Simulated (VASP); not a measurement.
A run of VASP 6.6.1 is set up as follows.

INCAR

```
SYSTEM = TiN
PREC = Accurate
ENCUT = 520
EDIFF = 1E-8
ISMEAR = -1
SIGMA = 0.15
LREAL = .False.
LASPH = .True.
NELM = 60
ALGO = Normal
ISIF = 2
LWAVE = .False.
LCHARG = .False.
METAGGA = R2SCAN
LMIXTAU = .True.
IBRION = 6
NFREE = 2
POTIM = 0.015
NSW = 1
```

File KPOINTS:

```
Automatic mesh
0
Gamma
  18 18 18
  0 0 0
```

POSCAR

```
TiN
1.0
    0.0000000000      2.1170859222      2.1170859222
    2.1170859222      0.0000000000      2.1170859222
    2.1170859222      2.1170859222      0.0000000000
Ti N
1 1
Direct
    0.0000000000      0.0000000000      0.0000000000
    0.5000000000      0.5000000000      0.5000000000
```

Potentials or basis: VASP PAW PBE potentials, release 64 (Ti_sv, N).

Launch:

```console
$ cat potpaw_PBE.64/Ti_sv/POTCAR potpaw_PBE.64/N/POTCAR > POTCAR
$ mpirun -np 1 vasp_std > vasp.out
```

Predict the highest phonon frequency at Γ, LO-TO splitting left out.

522 cm⁻¹.

Phonon frequencies in cm⁻¹ (negative: imaginary):
```
              q point           frequencies
(0.000, 0.000, 0.000)  -1 -1 -1 522 522 522
```

Caveat: the cell wasn't relaxed at this level first, which shifts response properties.

Timing: the r2SCAN phonon run behind this needed 14 min of wall time on one MPI rank of Intel Xeon 6975P-C. The host was shared, so the time is rough.

Refining the calculation:

There is a warning in the output of the VASP run above:

```
Your highest band is occupied at some k-points! Unless you are
performing a calculation for an insulator or semiconductor, without
unoccupied bands, you have included TOO FEW BANDS!! Please increase
the parameter NBANDS in file INCAR to ensure that the highest band
is unoccupied at all k-points. It is always recommended to include
a few unoccupied bands to accelerate the convergence of
molecular-dynamics runs (even for insulators or semiconductors),
since the presence of unoccupied bands improves wavefunction
prediction and helps to suppress 'band-crossings'.
```

With 12 bands the highest one wasn't always empty. A run without an empty band can't tell whether further states should be occupied, and if they should, its results are off.

So the calculation was run again with this line in the INCAR, all else as before:

```
NBANDS = 18
```

The warning no longer appears.

|  | first run | second run |
| --- | --- | --- |
| highest mode of the calculated cell (cm⁻¹) | 522 | 522 |

Here the values hardly move, which could only be known by checking.

Both runs used VASP 6.6.1, the later one in a build with local bug fixes. The second took 18 min on one core of an Intel Xeon 6975P-C, on a shared host.
